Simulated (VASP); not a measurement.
Input of a VASP 6.6.1 run:

The input INCAR:

```
AGGAC = 0.0
ALGO = Normal
EDIFF = 1E-6
EDIFFG = -0.02
ENCUT = 600
GGA = CX
IBRION = 2
ISIF = 3
ISMEAR = -1
LASPH = T
LCHARG = F
LREAL = F
LUSE_VDW = T
LWAVE = F
NELM = 80
NSW = 60
PREC = Accurate
SIGMA = 0.05
```

KPOINTS

```
k-points
0
Gamma
  3 3 7
```

The input POSCAR:

```
Be2Al5
1.0
    6.4105600000      0.0000000000      0.0000000000
    0.0000000000      6.4105600000      0.0000000000
    0.0000000000      0.0000000000      2.6880600000
Be Al
2 5
Direct
    0.5000000000      0.0000000000      0.0000000000
    0.0000000000      0.5000000000      0.0000000000
    0.7906600000      0.7906600000      0.5000000000
    0.2093400000      0.2093400000      0.5000000000
    0.2093400000      0.7906600000      0.5000000000
    0.7906600000      0.2093400000      0.5000000000
    0.5000000000      0.5000000000      0.5000000000
```

Potentials or basis: VASP PAW PBE potentials, release 64 (Be, Al).

The run is started by

```bash
$ cat potpaw_PBE.64/Be/POTCAR potpaw_PBE.64/Al/POTCAR > POTCAR
$ mpirun -np 1 vasp_std > vasp.out
```

(1) What does it give for the relaxed cell?

(2) What does it give for the space group after relaxing (to 0.05 Å)?

(3) What does it give for the relaxed volume?

Answers

(1) a = 6.363 Å, b = 6.363 Å, c = 2.737 Å, α = 90.00°, β = 90.00°, γ = 90.00°.

(2) P4/mmm (No. 123).

(3) 15.83 Å³/atom.

Caveat: the PAW data sets were made with another functional, which shifts forces and pressure a little.

Cost: the vdW-DF-cx cell relaxation behind this (7 atoms in its input) took 5.1 min of wall time on one MPI rank of Intel Xeon 6975P-C (Granite Rapids). The host was shared with other jobs, which can slow a run.

Checking the settings:

There is a warning in the output of the VASP run above:

```
Your highest band is occupied at some k-points! Unless you are
performing a calculation for an insulator or semiconductor, without
unoccupied bands, you have included TOO FEW BANDS!! Please increase
the parameter NBANDS in file INCAR to ensure that the highest band
is unoccupied at all k-points. It is always recommended to include
a few unoccupied bands to accelerate the convergence of
molecular-dynamics runs (even for insulators or semiconductors),
since the presence of unoccupied bands improves wavefunction
prediction and helps to suppress 'band-crossings'.
```

With 13 bands the highest one wasn't always empty. A run without an empty band can't tell whether further states should be occupied, and if they should, its results are off.

The run was repeated with this line in the INCAR, and nothing else changed:

```
NBANDS = 19
```

The warning no longer appears.

|  | first run | second run |
| --- | --- | --- |
| relaxed volume per atom (Å³) | 15.83 | 15.83 |
| relaxed length of the first cell vector (Å) | 6.363 | 6.363 |
| relaxed length of the third cell vector (Å) | 2.737 | 2.737 |

Here the values hardly move, which could only be known by checking.

Both runs used VASP 6.6.1, the later one in a build with local bug fixes. The second took 22 min on one core of an Intel Xeon 6975P-C, on a shared host.
